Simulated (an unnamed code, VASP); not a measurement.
# Cross-check of TiO2 (Anatase) between VASP and the unnamed code, part 2 of 2

Aim: how closely do two programs agree when they are given the same cell, functional and k mesh? The cell is taken from a series of runs on this material, whose earlier steps may have relaxed, scaled, displaced or heated it; both programs get it as it stands.

VASP 6.6.1 and the unnamed code.

So far: The structure; the unnamed code: G0W0 gap, r2SCAN.

## 3. VASP: G0W0 gap, r2SCAN

Level of this step: G0W0 on r2SCAN, no spin polarisation; plane waves and PAW (Ti_sv_GW, O_GW) (VASP).

The same cell, functional and mesh now go to VASP, with its own data sets.

Lines of VASP's logs that name or quote its potential files are left out.

The run reads the wave functions of an earlier VASP run, which isn't shown here.

Input file INCAR:

```
SYSTEM = TiO2
PREC = Accurate
ENCUT = 440
ISMEAR = 0
SIGMA = 0.01
LREAL = .FALSE.
METAGGA = R2SCAN
LASPH = .TRUE.
NBANDS = 192
ALGO = EVGW0
NELMGW = 1
ENCUTGW = 100
NOMEGA = 64
PRECFOCK = Fast
NBANDSGW = 32
LWAVE = .FALSE.
LCHARG = .FALSE.
```

Input file POSCAR:

```
TiO2
1.0
   -1.8921000000      1.8921000000      4.7573000000
    1.8921000000     -1.8921000000      4.7573000000
    1.8921000000      1.8921000000     -4.7573000000
Ti O
2 4
Direct
    0.0000000000      0.0000000000      0.0000000000
    0.7500000000      0.2500000000      0.5000000000
    0.2081000000      0.2081000000      0.0000000000
    0.9581000000      0.4581000000      0.5000000000
    0.5419000000      0.0419000000      0.5000000000
    0.7919000000      0.7919000000      0.0000000000
```

Input file KPOINTS:

```
Automatic mesh
0
Gamma
6 6 6
0 0 0
```

PAW data sets: Ti_sv_GW and O_GW (PBE family, release 64).

The run is started by

```bash
mpirun -np 16 vasp_std
```

Numbers of over 12 decimals in the logs are rounded to 6 here.

Output:

```text
[banner, memory and clock lines left out]
running   16 mpi-ranks, on    1 nodes
 distrk:  each k-point on   16 cores,    1 groups
 distr:  one band on    1 cores,   16 groups

 POSCAR found type information on POSCAR TiO
 POSCAR found :  2 types and       6 ions
|                                                                             |
|           W    W    AA    RRRRR   N    N  II  N    N   GGGG   !!!           |
|           W    W   A  A   R    R  NN   N  II  NN   N  G    G  !!!           |
|           W    W  A    A  R    R  N N  N  II  N N  N  G       !!!           |
|           W WW W  AAAAAA  RRRRR   N  N N  II  N  N N  G  GGG   !            |
|           WW  WW  A    A  R   R   N   NN  II  N   NN  G    G                |
|           W    W  A    A  R    R  N    N  II  N    N   GGGG   !!!           |
|                                                                             |
|     For optimal performance we recommend to set                             |
|       NCORE = 2 up to number-of-cores-per-socket                            |
|     NCORE specifies how many cores store one orbital (NPAR=cpu/NCORE).      |
|     This setting can greatly improve the performance of VASP for DFT.       |
|     The default, NCORE=1 might be grossly inefficient on modern             |
|     multi-core architectures or massively parallel machines. Do your [...]  |
|     Unfortunately you need to use the default for GW and RPA                |
|     calculations (for HF NCORE is supported but not extensively tested      |
|     yet).                                                                   |
|                                                                             |

|                                                                             |
|               ----> ADVICE to this user running VASP <----                  |
|                                                                             |
|     You enforced a specific xc type in the INCAR file but a different       |
|     [... a line on the potential file left out ...]
|     I HOPE YOU KNOW WHAT YOU ARE DOING!                                     |
|                                                                             |

|                                                                             |
|           W    W    AA    RRRRR   N    N  II  N    N   GGGG   !!!           |
|           W    W   A  A   R    R  NN   N  II  NN   N  G    G  !!!           |
|           W    W  A    A  R    R  N N  N  II  N N  N  G       !!!           |
|           W WW W  AAAAAA  RRRRR   N  N N  II  N  N N  G  GGG   !            |
|           WW  WW  A    A  R   R   N   NN  II  N   NN  G    G                |
|           W    W  A    A  R    R  N    N  II  N    N   GGGG   !!!           |
|                                                                             |
|     The default for ENCUTGWSOFT is different in this version of VASP.       |
|     please manually set ENCUTGWSOFT =100 in the INCAR file.                 |
|                                                                             |

 LDA part: xc-table for (None), standard interpolation
 found WAVECAR, reading the header
 POSCAR, INCAR and KPOINTS ok, starting setup
 FFT: planning ... GRIDC
 FFT: planning ... GRID_SOFT
 FFT: planning ... GRID
 reading WAVECAR
 the WAVECAR file was read successfully
 initial charge from wavefunction

 The Fermi energy was updated, please check that it is located mid-gap
 values below the HOMO (VB) or above the LUMO (CB) will cause erroneous energies
 E-fermi :   4.2469

 calculate exact exchange contribution
 the WAVEDER file was read successfully
energies w=
    0.000    0.000    1.150    0.000    2.297    0.000    3.439    0.000
    4.574    0.000    5.699    0.000    6.813    0.000    7.913    0.000
    9.000    0.000   10.073    0.000   11.130    0.000   12.174    0.000
   13.202    0.000   14.217    0.000   15.219    0.000   16.210    0.000
   17.190    0.000   18.161    0.000   19.125    0.000   20.084    0.000
   21.039    0.000   21.992    0.000   22.946    0.000   23.902    0.000
   24.863    0.000   25.833    0.000   26.812    0.000   27.804    0.000
   28.812    0.000   29.840    0.000   30.890    0.000   31.967    0.000
   33.075    0.000   34.218    0.000   35.402    0.000   36.634    0.000
   37.918    0.000   39.263    0.000   40.678    0.000   42.170    0.000
   43.754    0.000   45.441    0.000   47.246    0.000   49.190    0.000
   51.291    0.000   53.575    0.000   56.076    0.000   58.831    0.000
   61.886    0.000   65.300    0.000   69.147    0.000   73.524    0.000
   78.551    0.000   84.394    0.000   91.272    0.000   99.494    0.000
  109.496    0.000  121.926    0.000  137.781    0.000  158.687    0.000
  187.477    0.000  229.576    0.000  296.850    0.000  421.177    0.000
 responsefunction array rank=     176
 LDA part: xc-table for (None), standard interpolation

 allocating   4 responsefunctions rank=   176
 shmem allocating  64 responsefunctions rank=   176
 response function shared by NCSHMEM nodes    1
 Doing            4  frequencies on each core in blocks of           64
NQ=   1    0.0000    0.0000    0.0000,
[...]
|.........|.........|.........|.........|.........|.........|.........|.........
 performed       5719000 updates of chi_q(r,r)
 total number of BLAS operations       1108.38 Gflops
[... 9 lines left out ...]
|.........|.........|.........|.........|.........|.........|.........|.........
 performed      16300000 updates of chi_q(r,r)
 total number of BLAS operations       3168.09 Gflops
NQ=   6    0.3333    0.1667   -0.0000,
|.........|.........|.........|.........|.........|.........|.........|.........
 performed      20696000 updates of chi_q(r,r)
 total number of BLAS operations       4013.01 Gflops
NQ=   7    0.5000    0.1667    0.0000,
|.........|.........|.........|.........|.........|.........|.........|.........
 performed      25092000 updates of chi_q(r,r)
 total number of BLAS operations       4847.06 Gflops
NQ=   8   -0.3333    0.1667   -0.0000,
|.........|.........|.........|.........|.........|.........|.........|.........
 performed      29488000 updates of chi_q(r,r)
 total number of BLAS operations       5713.92 Gflops
NQ=   9   -0.1667    0.1667    0.0000,
|.........|.........|.........|.........|.........|.........|.........|.........
 performed      32544000 updates of chi_q(r,r)
 total number of BLAS operations       6363.62 Gflops
NQ=  10    0.3333    0.3333    0.0000,
|.........|.........|.........|.........|.........|.........|.........|.........
 performed      36448000 updates of chi_q(r,r)
 total number of BLAS operations       7133.56 Gflops
NQ=  11    0.5000    0.3333   -0.0000,
|.........|.........|.........|.........|.........|.........|.........|.........
 performed      40844000 updates of chi_q(r,r)
 total number of BLAS operations       8022.64 Gflops
NQ=  12   -0.3333    0.3333    0.0000,
|.........|.........|.........|.........|.........|.........|.........|.........
 performed      43900000 updates of chi_q(r,r)
 total number of BLAS operations       8602.57 Gflops
NQ=  13    0.5000    0.5000    0.0000,
|.........|.........|.........|.........|.........|.........|.........|.........
 performed      46354000 updates of chi_q(r,r)
 total number of BLAS operations       9105.26 Gflops
NQ=  14    0.1667    0.1667    0.1667,
|.........|.........|.........|.........|.........|.........|.........|.........
 performed      50258000 updates of chi_q(r,r)
 total number of BLAS operations       9904.91 Gflops
NQ=  15    0.3333    0.1667    0.1667,
|.........|.........|.........|.........|.........|.........|.........|.........
 performed      54162000 updates of chi_q(r,r)
 total number of BLAS operations      10684.68 Gflops
NQ=  16   -0.1667    0.1667    0.1667,
|.........|.........|.........|.........|.........|.........|.........|.........
 performed      57206000 updates of chi_q(r,r)
 total number of BLAS operations      11269.81 Gflops
NQ=  17    0.3333    0.3333    0.1667,
|.........|.........|.........|.........|.........|.........|.........|.........
 performed      60102000 updates of chi_q(r,r)
 total number of BLAS operations      11863.09 Gflops
NQ=  18   -0.3333    0.3333    0.1667,
|.........|.........|.........|.........|.........|.........|.........|.........
 performed      63711000 updates of chi_q(r,r)
 total number of BLAS operations      12565.84 Gflops
NQ=  19   -0.1667    0.3333    0.1667,
|.........|.........|.........|.........|.........|.........|.........|.........
 performed      67296000 updates of chi_q(r,r)
 total number of BLAS operations      13237.21 Gflops
NQ=  20    0.5000    0.5000    0.1667,
|.........|.........|.........|.........|.........|.........|.........|.........
 performed      70352000 updates of chi_q(r,r)
 total number of BLAS operations      13817.14 Gflops
NQ=  21   -0.3333    0.5000    0.1667,
|.........|.........|.........|.........|.........|.........|.........|.........
 performed      74748000 updates of chi_q(r,r)
 total number of BLAS operations      14640.40 Gflops
NQ=  22   -0.1667    0.5000    0.1667,
|.........|.........|.........|.........|.........|.........|.........|.........
 performed      78333000 updates of chi_q(r,r)
 total number of BLAS operations      15294.33 Gflops
NQ=  23   -0.3333   -0.3333    0.1667,
|.........|.........|.........|.........|.........|.........|.........|.........
 performed      82237000 updates of chi_q(r,r)
 total number of BLAS operations      16016.01 Gflops
NQ=  24   -0.1667   -0.3333    0.1667,
|.........|.........|.........|.........|.........|.........|.........|.........
 performed      85822000 updates of chi_q(r,r)
 total number of BLAS operations      16705.05 Gflops
NQ=  25   -0.1667   -0.1667    0.1667,
|.........|.........|.........|.........|.........|.........|.........|.........
 performed      88276000 updates of chi_q(r,r)
 total number of BLAS operations      17207.74 Gflops
NQ=  26   -0.3333    0.3333    0.3333,
|.........|.........|.........|.........|.........|.........|.........|.........
 performed      91320000 updates of chi_q(r,r)
 total number of BLAS operations      17748.44 Gflops
NQ=  27    0.5000    0.5000    0.3333,
|.........|.........|.........|.........|.........|.........|.........|.........
 performed      94376000 updates of chi_q(r,r)
 total number of BLAS operations      18284.06 Gflops
NQ=  28   -0.3333    0.5000    0.3333,
|.........|.........|.........|.........|.........|.........|.........|.........
 performed      97961000 updates of chi_q(r,r)
 total number of BLAS operations      18903.81 Gflops
NQ=  29   -0.3333   -0.3333    0.3333,
|.........|.........|.........|.........|.........|.........|.........|.........
 performed     100415000 updates of chi_q(r,r)
 total number of BLAS operations      19333.93 Gflops
NQ=  30    0.5000    0.5000    0.5000,
|.........|.........|.........|.........|.........|.........|.........|.........
 performed     102525000 updates of chi_q(r,r)
 total number of BLAS operations      19684.03 Gflops
 resolving degeneracies of screened two electron integrals

 calculate QP shifts <psi_nk| G(iteration)W_0 |psi_nk>: iteration 1
 entering main loop
```

From OUTCAR (step 3):

```text
ion  position               nearest neighbor table
   1  0.000  0.000  0.000-   5 1.93   4 1.93   5 1.93   4 1.93   3 1.98   6 1.98
   2  0.750  0.250  0.500-   6 1.93   3 1.93   6 1.93   3 1.93   4 1.98   5 1.98
   3  0.208  0.208  0.000-   2 1.93   2 1.93   1 1.98
   4  0.958  0.458  0.500-   1 1.93   1 1.93   2 1.98
   5  0.542  0.042  0.500-   1 1.93   1 1.93   2 1.98
   6  0.792  0.792  0.000-   2 1.93   2 1.93   1 1.98

  LATTYP: Found a body centered tetragonal cell.
 ALAT       =     3.7842000000
 C/A-ratio  =     2.5142962846

 Subroutine GETGRP returns: Found 16 space group operations
 (whereof  8 operations were pure point group operations)

The static configuration has the point symmetry D_2d.
 The point group associated with its full space group is D_4h.

 Found     30 irreducible k-points:

   k-points           NKPTS =     30   k-points in BZ     NKDIM =    216   number of bands    NBANDS=    192

   dimension x,y,z NGX =    40 NGY =   40 NGZ =   40
   dimension x,y,z NGXF=    80 NGYF=   80 NGZF=   80

   ENCUT  =  440.0 eV  32.34 Ry    5.69 a.u.   9.34  9.34  9.34*2*pi/ulx,y,z

   NELECT =      48.0000    total number of electrons

  energy-cutoff  :      440.00
  volume of cell :       68.13
      direct lattice vectors                 reciprocal lattice vectors
    -1.892100000  1.892100000  4.757300000     0.000000000  0.264256646  0.105101633
     1.892100000 -1.892100000  4.757300000     0.264256646  0.000000000  0.105101633
     1.892100000  1.892100000 -4.757300000     0.264256646  0.264256646  0.000000000

 k-points in reciprocal lattice and weights: Automatic mesh
   0.00000000  0.00000000  0.00000000       0.005
   0.16666667 -0.00000000  0.00000000       0.037
   0.33333333  0.00000000  0.00000000       0.037
   0.50000000  0.00000000  0.00000000       0.019
   0.16666667  0.16666667  0.00000000       0.037
   0.33333333  0.16666667 -0.00000000       0.074
   0.50000000  0.16666667  0.00000000       0.074
  -0.33333333  0.16666667 -0.00000000       0.074
  -0.16666667  0.16666667  0.00000000       0.019
[...]
-0.33333333 -0.33333333  0.33333333       0.009
   0.50000000  0.50000000  0.50000000       0.005

 E-fermi :   4.2469

 QP shifts <psi_nk| G(iteration)W_0 |psi_nk>: iteration 1
 for sc-GW calculations column KS-energies equals QP-energies in previous step
 and V_xc(KS)=  KS-energies - (<T + V_ion + V_H > + <T+V_H+V_ion>^1  + <V_x>^1)
 k-point   1 :       0.0000    0.0000    0.0000
  band No.  KS-energies  QP-energies   sigma(KS)   V_xc(KS)     V^pw_x(r,r')   Z            occupation Imag(sigma)
    ...
     21       2.2288       2.3793     -20.8110     -21.0152     -25.0153       0.7369       2.0000       0.2624
     22       2.2288       2.3793     -20.8110     -21.0152     -25.0153       0.7369       2.0000       0.2624
     23       2.5246       2.5863     -19.6940     -19.7799     -24.3803       0.7182       2.0000       0.3129
     24       2.5246       2.5863     -19.6940     -19.7799     -24.3803       0.7182       2.0000       0.3129
     25       5.5163       6.7853     -16.7700     -18.4966     -10.9455       0.7349       0.0000      -0.2833
     26       6.2567       7.6491     -17.5858     -19.5225     -11.0942       0.7190       0.0000      -0.3431
     27       7.4070       8.7636     -18.2204     -20.1527     -11.8573       0.7021       0.0000      -0.3973
     28       7.4070       8.7636     -18.2204     -20.1527     -11.8573       0.7021       0.0000      -0.3973
    ...

 k-point   2 :       0.1667   -0.0000    0.0000
  band No.  KS-energies  QP-energies   sigma(KS)   V_xc(KS)     V^pw_x(r,r')   Z            occupation Imag(sigma)
    ...
     21       2.0000       2.0579     -19.5809     -19.6611     -23.9307       0.7214       2.0000       0.3118
     22       2.2080       2.2759     -20.0064     -20.1001     -24.6067       0.7238       2.0000       0.3067
     23       2.2704       2.3919     -20.4435     -20.6094     -24.7193       0.7327       2.0000       0.2750
     24       2.5264       2.5937     -19.9560     -20.0487     -24.5933       0.7248       2.0000       0.3005
     25       6.0574       7.3587     -17.4125     -19.2057     -11.7902       0.7257       0.0000      -0.2947
     26       6.3706       7.7468     -17.5980     -19.5249     -11.1215       0.7142       0.0000      -0.3466
     27       6.8562       8.2842     -18.0718     -20.0705     -11.8174       0.7144       0.0000      -0.3466
     28       7.0841       8.5187     -18.2598     -20.2981     -11.9024       0.7038       0.0000      -0.3691
    ...

 k-point   3 :       0.3333    0.0000    0.0000
  band No.  KS-energies  QP-energies   sigma(KS)   V_xc(KS)     V^pw_x(r,r')   Z            occupation Imag(sigma)
    ...
     21       1.3573       1.3451     -18.7067     -18.6897     -23.0712       0.7135       2.0000       0.3637
     22       2.1241       2.1204     -19.1943     -19.1891     -23.9622       0.7151       2.0000       0.3407
     23       2.1691       2.2849     -20.8762     -21.0332     -25.2824       0.7370       2.0000       0.2695
     24       2.3922       2.4665     -20.2336     -20.3354     -24.8306       0.7298       2.0000       0.2922
     25       6.5011       7.8517     -17.5500     -19.4448     -11.1297       0.7128       0.0000      -0.3489
     26       6.7806       8.2266     -18.1123     -20.1373     -11.8763       0.7141       0.0000      -0.3447
     27       6.9375       8.3026     -18.1477     -20.0825     -12.0049       0.7056       0.0000      -0.3626
     28       7.0067       8.4488     -18.2215     -20.2673     -11.7508       0.7049       0.0000      -0.3725
    ...

 k-point   4 :       0.5000    0.0000    0.0000
  band No.  KS-energies  QP-energies   sigma(KS)   V_xc(KS)     V^pw_x(r,r')   Z            occupation Imag(sigma)
    ...
     21       1.0415       1.0011     -18.5313     -18.4744     -23.0579       0.7099       2.0000       0.3966
     22       2.0364       2.0072     -18.9674     -18.9265     -23.7672       0.7143       2.0000       0.3511
     23       2.1375       2.2419     -20.9394     -21.0814     -25.4222       0.7352       2.0000       0.2712
     24       2.3397       2.4080     -20.2217     -20.3156     -24.8915       0.7273       2.0000       0.2980
     25       6.6473       7.9999     -17.6200     -19.5278     -11.0935       0.7090       0.0000      -0.3602
     26       6.9554       8.4004     -18.1479     -20.1790     -11.9339       0.7114       0.0000      -0.3543
     27       6.9621       8.3068     -17.8996     -19.8028     -11.5620       0.7066       0.0000      -0.3704
     28       7.0621       8.5152     -18.3983     -20.4747     -11.7817       0.6998       0.0000      -0.3847
    ...

[... 4 further parts left out ...]
```

## 4. Differences

Known differences besides the potentials themselves: VASP keeps PBE cores, the unnamed code makes them for the functional; fixed occupations in the unnamed code, narrow Gaussian smearing in VASP; the cutoff is 500 eV in the unnamed code and 440 eV in VASP; the unnamed code integrates over frequency by contour deformation, VASP on a grid of NOMEGA points; the unnamed code's G0W0 levels solve the quasiparticle equation, VASP's are linearised. Total energies have different zeros and are not compared.

Compared:

| quantity | unnamed code | VASP | difference |
| --- | --- | --- | --- |
| G0W0 gap on the mesh (eV) | 3.60 | 3.71 | -0.10 |
| Kohn-Sham gap under it (eV) | 2.55 | 2.54 | +0.01 |

## 5. Results

| Quantity | Value |
| --- | --- |
| difference in G0W0 gap on the mesh (G0W0 gap, r2SCAN) | -0.10 eV |

The difference in G0W0 gap on the mesh is -0.10 eV (G0W0 gap, r2SCAN). Such differences can come from data sets, numerical settings and the points named under the comparisons, not from the functional's error against experiment.

## Going back to the frequency grid

VASP gave no warning about it, but the frequency grid of VASP's run of step 3 is coarse. NOMEGA = 64 has to cover frequencies up to 421 eV, and near 10 eV its points are 1.07 eV apart. A coarse grid also brings a wide broadening, because the default CSHIFT goes as OMEGAMAX/NOMEGA, and that shifts the quasiparticle levels.

The rerun takes more frequencies, sets the end of the grid's dense part (OMEGAMAX), and fixes CSHIFT so that grid and broadening can be tested one at a time. After a fresh ground state and empty bands, the GW step runs with these changes:

```diff
-NOMEGA = 64
+NOMEGA = 384
+MAXMEM = 1400
+OMEGAMAX = 30
+CSHIFT = 0.2
```

MAXMEM only caps each rank's memory. All runs of the test:

| run | NOMEGA | OMEGAMAX (eV) | CSHIFT (eV) | spacing near 10 eV (eV) | gap (eV) |
| --- | --- | --- | --- | --- | --- |
| first run | 64 | default | default | 1.07 | 3.705 |
| the same again | 64 | default | default | 1.07 | 3.705 |
| test | 192 | 30 | 0.4 | 0.31 | 3.622 |
| test | 192 | 30 | 0.2 | 0.31 | 3.602 |
| rerun | 384 | 30 | 0.2 | 0.15 | 3.604 |

Doubling the grid from 192 to 384 points moves the gap by 2 meV. Halving the broadening from 0.4 to 0.2 eV moves it by 20 meV. The rerun is thus converged in the frequency integration to about 0.02 eV. The first run was on 16 MPI ranks of AMD EPYC 7R43 (Zen 3), shared host. The new runs used another build of VASP 6.6.1, on 32 MPI ranks of AMD EPYC (Zen 4) in a virtual machine, shared host.

The quasiparticle gap on this mesh is 3.60 eV, not 3.71 eV: the first grid put it 0.10 eV (3 %) too high. The GW correction to the starting gap is +1.06 eV in place of +1.17 eV. The smallest direct gap goes from 4.04 to 3.94 eV. Anything else that rests on VASP's first quasiparticle levels still carries the first grid's error. The reruns keep the bands, response cutoff and k mesh of the first, so they say nothing about convergence in those.

Beside the unnamed code, whose run is unchanged:

| quantity (eV) | unnamed code | VASP, first | VASP, rerun | difference, first | difference, rerun |
| --- | --- | --- | --- | --- | --- |
| G0W0 gap | 3.60 | 3.71 | 3.60 | -0.10 | 0.00 |

The two programs' G0W0 gaps were 0.10 eV apart, and now agree to 0.01 eV. Most of the first difference came from VASP's frequency grid.

[Lines on the potential files, build, host, timing and source positions are cut from VASP's logs without a mark.]

[Logs are printed without paths, hosts, clocks, repeated set-up lines and the standing remarks that a program may print on its own settings, such as how far it seeks lower states.]

[Hosts, paths, dates, database ids (printed as entryN), source tags and the programs' standing remarks are cut or masked in the printed files.]
